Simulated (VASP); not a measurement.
**SnO2: dielectric tensor with r2SCAN**

SnO2:

```
Sn O
1.0
     4.76057    0.00000    0.00000
     0.00000    4.76057    0.00000
     0.00000    0.00000    3.32808
Sn O
2 4
Direct
  0.00000 0.00000 0.00000
  0.50000 0.50000 0.50000
  0.30715 0.30715 0.00000
  0.19285 0.80715 0.50000
  0.80715 0.19285 0.50000
  0.69285 0.69285 0.00000
```

This cell differs from its parent crystal: uniaxial z strain +4.0%.

```json
{"Program": "VASP 6.6.1", "Task": "dielectric tensor", "Functional": "r2SCAN", "Potentials or basis": "VASP PAW PBE potentials, release 64 (Sn_d, O)", "Cutoff": "520 eV", "k mesh": "4 × 4 × 6", "Occupations": "gaussian, width 0.01 eV", "Spin": "no spin polarisation", "Dipole correction": "no", "Further INCAR settings": "ALGO = Normal; EDIFF = 1e-08"}
```

The band gap on the k mesh is 1.22 eV and the electronic dielectric tensor (diagonal) is 4.14, 4.14, 4.51. The born charges (mean of the diagonal) is Sn +4.25; O -2.13 e.

Levels at points of the mesh, in eV from the valence-band top:
```
           k point  band 22  band 23  band 24  band 25  band 26  band 27  band 28  band 29  band 30  band 31
(0.00, 0.00, 0.00)    -1.30    -1.30    -0.69    -0.69     0.00     1.22     6.04     6.56     6.56    10.70
(0.50, 0.00, 0.00)    -1.86    -1.23    -1.23    -0.57    -0.57     4.52     4.52     7.27     7.27    11.63
(0.50, 0.50, 0.00)    -1.88    -1.39    -1.39    -0.79    -0.79     4.83     4.83     7.72     7.72    11.67
(0.00, 0.00, 0.50)    -2.49    -1.57    -1.57    -1.19    -1.19     6.34     6.34    10.32    10.32    10.77
(0.50, 0.00, 0.50)    -1.66    -1.00    -1.00    -0.62    -0.62     6.66     6.66     8.68     8.68    11.16
(0.50, 0.50, 0.50)    -2.21    -0.88    -0.88    -0.74    -0.74     5.17     5.17     9.43     9.43    11.16
```

Electronic dielectric tensor:
```
4.14 0.00 0.00
0.00 4.14 0.00
0.00 0.00 4.51
```

Born effective charge tensors (e):
atom 1, Sn
```
4.09 0.37 0.00
0.37 4.09 0.00
0.00 0.00 4.57
```
atom 2, Sn
```
 4.09 -0.37  0.00
-0.37  4.09  0.00
 0.00  0.00  4.57
```
atom 3, O
```
-2.05 -0.68  0.00
-0.68 -2.05  0.00
 0.00  0.00 -2.29
```
atom 4, O
```
-2.05  0.68  0.00
 0.68 -2.05  0.00
 0.00  0.00 -2.29
```
atom 5, O
```
-2.05  0.68  0.00
 0.68 -2.05  0.00
 0.00  0.00 -2.29
```
atom 6, O
```
-2.05 -0.68  0.00
-0.68 -2.05  0.00
 0.00  0.00 -2.29
```

Dipole moments of the cell (e·Å, modulo the quantum; the electronic one includes what the last applied field induces): ionic -33.324, -33.324, -43.265; electronic 4.761, 4.761, -3.313

Run time: 26 min on 4 MPI ranks on Oxide Virtual Turin-like Processor, with other jobs on the host, peak memory 0.43 GiB a rank.

Caveat: the cell differs from its parent crystal (uniaxial z strain +4.0%); the structure was generated, so it needn't be the stable form of SnO2; spin-orbit coupling is left out, which moves the levels of the heavy elements.

The run was started with:

```sh
cat potpaw_PBE.64/Sn_d/POTCAR potpaw_PBE.64/O/POTCAR > POTCAR
mpirun -np 4 vasp_std > vasp.out
```

Follow-up:

There is a warning in the output of the VASP run above:

```
One or more components of EFIELD_PEAD are too large for comfort. In
all probability, you are too near to the onset of Zener tunneling.
Possible SOLUTIONS:
) Choose a smaller electric field.
) Use a less dense grid of k-points.
```

The finite field is too strong for this gap and k mesh. Near the onset of Zener tunnelling the polarised state is no longer stable, and the response needn't be linear. A weaker field also needs a tight EDIFF, as the signal shrinks with it.

So the calculation was run again with this line in the INCAR, all else as before:

```
EFIELD_PEAD = 0.002 0.002 0.002
```

The warning no longer appears.

|  | first run | second run |
| --- | --- | --- |
| electronic dielectric constant, mean of the diagonal | 4.27 | 4.22 |
| largest Born charge in size, mean of the diagonal (e) | 4.25 | 4.25 |

Here the values hardly move, which could only be known by checking.

Both runs used VASP 6.6.1, the later one in a build with local bug fixes. The second took 21 min on one core of an Intel Xeon 6975P-C, on a shared host.
